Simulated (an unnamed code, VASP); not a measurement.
# SnSe2: VASP beside the unnamed code, part 2 of 2

Wanted: the spread between two codes on one cell, functional and k mesh. Of the first pair: The structure shown is the start of the unnamed-code relaxation below; VASP solves that cell, so the two are compared at the walk's first step.

VASP 6.6.1 and the unnamed code.

So far: Starting point; the unnamed code: relaxation, LDA; VASP: single point, LDA, start cell, pair 1.

## Step 3: VASP: single point, LDA, start cell, pair 1 (continued)

Level of this step: LDA; plane waves and PAW (Sn_d, Se) (VASP).

Numbers of over 12 decimals in the logs are rounded to 6 here.

OUTCAR, selected parts (step 3):

```text
ion  position               nearest neighbor table
   1  0.000  0.000  0.269-   2 2.68   3 2.68   2 2.68   2 2.68   3 2.68   3 2.68
   2  0.333  0.667  0.320-   1 2.68   1 2.68   1 2.68
   3  0.667  0.333  0.218-   1 2.68   1 2.68   1 2.68

  LATTYP: Found a hexagonal cell.
 ALAT       =     3.8000020000
 C/A-ratio  =     7.8755771707

 Subroutine GETGRP returns: Found 12 space group operations
 (whereof  6 operations were pure point group operations)

The static configuration has the point symmetry C_3v.
 The point group associated with its full space group is D_3d.

 Found     12 irreducible k-points:

   k-points           NKPTS =     12   k-points in BZ     NKDIM =     12   number of bands    NBANDS=     19

   dimension x,y,z NGX =    28 NGY =   28 NGZ =  196
   dimension x,y,z NGXF=    56 NGYF=   56 NGZF=  392

   ENCUT  =  400.0 eV  29.40 Ry    5.42 a.u.   6.20  6.20 48.80*2*pi/ulx,y,z

   NELECT =      26.0000    total number of electrons

 k-points in reciprocal lattice and weights: Automatic mesh
   0.00000000  0.00000000  0.00000000       0.012
   0.11111111 -0.00000000  0.00000000       0.074
   0.22222222 -0.00000000  0.00000000       0.074
   0.33333333 -0.00000000  0.00000000       0.074
   0.44444444 -0.00000000  0.00000000       0.074
   0.11111111  0.11111111  0.00000000       0.074
   0.22222222  0.11111111  0.00000000       0.148
   0.33333333  0.11111111  0.00000000       0.148
   0.44444444  0.11111111  0.00000000       0.074
   0.22222222  0.22222222  0.00000000       0.074
   0.33333333  0.22222222  0.00000000       0.148
   0.33333333  0.33333333  0.00000000       0.025

 dipolmoment           0.000000      0.000000      0.000002 electrons x Angstroem

 average (electrostatic) potential at core
       1-110.5367       2 -67.6263       3 -67.6263

 E-fermi :  -3.7334

 k-point     1 :       0.0000    0.0000    0.0000
  band No.  band energies     occupation
    ...
      9      -5.1952      2.00000
     10      -4.7422      2.00000
     11      -4.7422      2.00000
     12      -4.2855      2.00000
     13      -4.2855      2.00000
     14      -2.5420      0.00000
     15      -1.2339      0.00000
     16       0.4123      0.00000
     17       0.4123      0.00000
     18       1.6615      0.00000
    ...

 k-point     2 :       0.1111   -0.0000    0.0000
  band No.  band energies     occupation
    ...
      9      -5.7937      2.00000
     10      -5.1490      2.00000
     11      -5.1275      2.00000
     12      -4.9194      2.00000
     13      -4.1793      2.00000
     14      -1.9203      0.00000
     15      -0.5666      0.00000
     16       0.3118      0.00000
     17       0.7263      0.00000
     18       1.7927      0.00000
    ...

 k-point     3 :       0.2222   -0.0000    0.0000
  band No.  band energies     occupation
    ...
      9      -7.1886      2.00000
     10      -5.9304      2.00000
     11      -5.7812      2.00000
     12      -4.9625      2.00000
     13      -4.2249      2.00000
     14      -2.0605      0.00000
     15      -0.1457      0.00000
     16       1.3070      0.00000
     17       1.3548      0.00000
     18       1.9882      0.00000
    ...

  Total        0.0643191      0.0643191      1.1932704      0.0000000     -0.0000000      0.0000000
  in kB        0.2753508      0.2753508      5.1084012      0.0000000     -0.0000000      0.0000000
  external PRESSURE =       1.8863676 kB  Pullay stress =       0.0000000 kB

  energy-cutoff  :      400.00
  volume of cell :      374.25
      direct lattice vectors                 reciprocal lattice vectors
     3.800002000  0.000000000  0.000000000     0.263157756  0.151934214  0.000000000
    -1.900001000  3.290898000  0.000000000     0.000000000  0.303868427  0.000000000
     0.000000000  0.000000000 29.927209000     0.000000000  0.000000000  0.033414409

 POSITION                                       TOTAL-FORCE (eV/Angst)
 -----------------------------------------------------------------------------------
      0.00000      0.00000      8.05000        -0.000000      0.000000     -0.000000
     -0.00000      2.19393      9.58180         0.000000      0.000000      0.398830
      1.90000      1.09697      6.51820        -0.000000      0.000000     -0.398830
 -----------------------------------------------------------------------------------
    total drift:                               -0.000000     -0.000000      0.000003

  FREE ENERGIE OF THE ION-ELECTRON SYSTEM (eV)
  ---------------------------------------------------
  free  energy   TOTEN  =       -13.6096739501 eV

  energy  without entropy=      -13.6096739501  energy(sigma->0) =      -13.60967395

 vacuum level on the upper side and lower side of the slab         2.117         2.117

 total charge
# of ion       s       p       d       tot
------------------------------------------
    1        1.065   1.085  10.116  12.267
    2        1.486   2.329   0.028   3.843
    3        1.486   2.329   0.028   3.843
--------------------------------------------------
tot          4.037   5.743  10.172  19.952

[... 3 further parts left out ...]
```

The run ends at a pressure of 0.19 GPa, with forces up to 0.40 eV/Å.

## Step 4: Differences

Known differences besides the potentials themselves: the two LDA forms differ slightly; the unnamed code cuts the interaction across the vacuum, VASP repeats the sheet with a dipole correction (LDIPOL); the data sets hold 46 valence electrons in the unnamed code (on its NC files) and 26 in VASP; VASP's log shows a relativistic correction to its local exchange, the unnamed code's none; the unnamed code takes its cutoff from its data sets, VASP runs at 400 eV. Total energies have different zeros and are not compared.

Forces (eV/Å; atoms numbered as in POSCAR):

| atom | unnamed code x, y, z | VASP x, y, z |
| --- | --- | --- |
| Sn1 | 0.000, 0.000, 0.000 | 0.000, 0.000, 0.000 |
| Se2 | 0.000, 0.000, 0.384 | 0.000, 0.000, 0.399 |
| Se3 | 0.000, 0.000, -0.384 | 0.000, 0.000, -0.399 |

The forces differ by 7.1 meV/Å r.m.s., which is 3.8 % of the r.m.s. force of 0.188 eV/Å (both taken over all components). Where the cell holds vacuum, a pressure given here is an average over it and none of the material.

## Step 5: unnamed code: relaxation, LDA

This run makes the geometry at which the two programs are then compared.

The structure compared here is the end of the unnamed-code relaxation.

This is the run of step 2 again, met here at its other cell.

## Step 6: VASP: single point, LDA, relaxed cell, pair 2

The same cell, functional (in two slightly different forms), mesh and smearing now go to VASP, with its own data sets.

The input, INCAR:

```
SYSTEM = SnSe2
PREC = Accurate
ENCUT = 400
EDIFF = 1E-06
NELM = 120
ISMEAR = 0
SIGMA = 0.02
LREAL = .FALSE.
ALGO = Normal
GGA = CA
NBANDS = 19
LORBIT = 11
LWAVE = .FALSE.
LCHARG = .FALSE.
ISIF = 2
LDIPOL = .TRUE.
IDIPOL = 3
DIPOL = 0.5 0.5 0.269
LVHAR = .TRUE.
LASPH = .TRUE.
GGA_COMPAT = .FALSE.
EFERMI = MIDGAP
NELMDL = -8
KPAR = 2
```

The input, POSCAR:

```
SnSe2
1.0
    3.7726585708      0.0000000000      0.0000000000
   -1.8863292854      3.2672181621      0.0000000000
    0.0000000000      0.0000000000     29.9272092000
Sn Se
1 2
Direct
    0.0000000000      0.0000000000      0.2689859902
    0.3333333333      0.6666666667      0.3217423816
    0.6666666667      0.3333333333      0.2162295988
```

The input, KPOINTS:

```
Automatic mesh
0
Gamma
9 9 1
0 0 0
```

The projector-augmented-wave data sets are Sn_d and Se (LDA family, release 64).

On the command line:

```sh
$ mpirun -np 2 vasp_std
```

The log of the run:

```text
[... set-up lines as in an earlier step ...]
 entering main loop
       N       E                     dE             d eps       ncg     rms          rms(c)
DAV:   1     0.167062860267E+03    0.16706E+03   -0.94341E+03   552   0.847E+02
DAV:   2     0.599075000876E+01   -0.16107E+03   -0.15679E+03   608   0.210E+02
DAV:   3    -0.134434437136E+02   -0.19434E+02   -0.19373E+02   602   0.852E+01
DAV:   4    -0.139358673559E+02   -0.49242E+00   -0.49171E+00   618   0.163E+01
[...]
DAV:  22    -0.136283932444E+02   -0.15399E-05   -0.22659E-08   456   0.608E-04    0.112E-04
DAV:  23    -0.136283948485E+02   -0.16041E-05   -0.27021E-08   423   0.475E-04    0.265E-04
DAV:  24    -0.136283954529E+02   -0.60440E-06   -0.73871E-09   449   0.315E-04
   1 F= -.13628395E+02 E0= -.13628395E+02  d E =-.378374-156
```

OUTCAR, selected parts (step 6):

```text
  Total       -0.0080229     -0.0080229      0.0132167      0.0000000      0.0000000      0.0000000
  in kB       -0.0348456     -0.0348456      0.0574038      0.0000000      0.0000000      0.0000000
  external PRESSURE =      -0.0040958 kB  Pullay stress =       0.0000000 kB

 POSITION                                       TOTAL-FORCE (eV/Angst)
 -----------------------------------------------------------------------------------
      0.00000      0.00000      8.05000         0.000000      0.000000     -0.000000
     -0.00000      2.17815      9.62885        -0.000000      0.000000      0.013850
      1.88633      1.08907      6.47115         0.000000      0.000000     -0.013850
 -----------------------------------------------------------------------------------
    total drift:                               -0.000000     -0.000000     -0.000028

  FREE ENERGIE OF THE ION-ELECTRON SYSTEM (eV)
  ---------------------------------------------------
  free  energy   TOTEN  =       -13.6283954529 eV

  energy  without entropy=      -13.6283954529  energy(sigma->0) =      -13.62839545

[... 1 part as in an earlier step ...]

[... 2 further parts left out ...]
[key lines of the parts left out:]
E-fermi :  -3.6212
```

The run ends at a pressure of 0.00 GPa, with forces up to 0.014 eV/Å.

## Step 7: Side by side

What differs besides the data sets and the points named for the pairs above, as far as they apply: the data sets hold 46 valence electrons in the unnamed code (on its NC files) and 26 in VASP. Total energies have different zeros and are not compared.

Both answers:

| quantity | unnamed code | VASP | difference |
| --- | --- | --- | --- |
| gap on the k mesh (eV) | 0.731 | 0.752 | -0.022 |

The largest component of a force difference here is 14 meV/Å. A gap on the mesh is an upper bound, since the band edges may lie between its points. Where the cell holds vacuum, a pressure given here is an average over it and none of the material.

## Step 8: Outcome

| Property | Result |
| --- | --- |
| r.m.s. force difference (single point, LDA, start cell, pair 1) | 7.1 meV/Å |
| difference in gap on the k mesh (single point, LDA, relaxed cell, pair 2) | -0.022 eV |
| r.m.s. force difference (single point, LDA, relaxed cell, pair 2) | 6.5 meV/Å |

**Reading.** The r.m.s. force difference is 7.1 meV/Å (single point, LDA, start cell, pair 1), within the 12 meV/Å picked in this series as the mark of a large difference. The data sets hold unlike numbers of valence electrons (46 in the unnamed code and 26 in VASP), so part of the differences may come from the potentials. How closely two codes agree says nothing of how well the functional describes the real material.

[Lines on the potential files, build, host, timing and source positions are cut from VASP's logs without a mark.]

[Logs are printed without paths, hosts, clocks, repeated set-up lines and the standing remarks that a program may print on its own settings, such as how far it seeks lower states.]

[Hosts, paths, dates, database ids (printed as entryN), source tags and the programs' standing remarks are cut or masked in the printed files.]
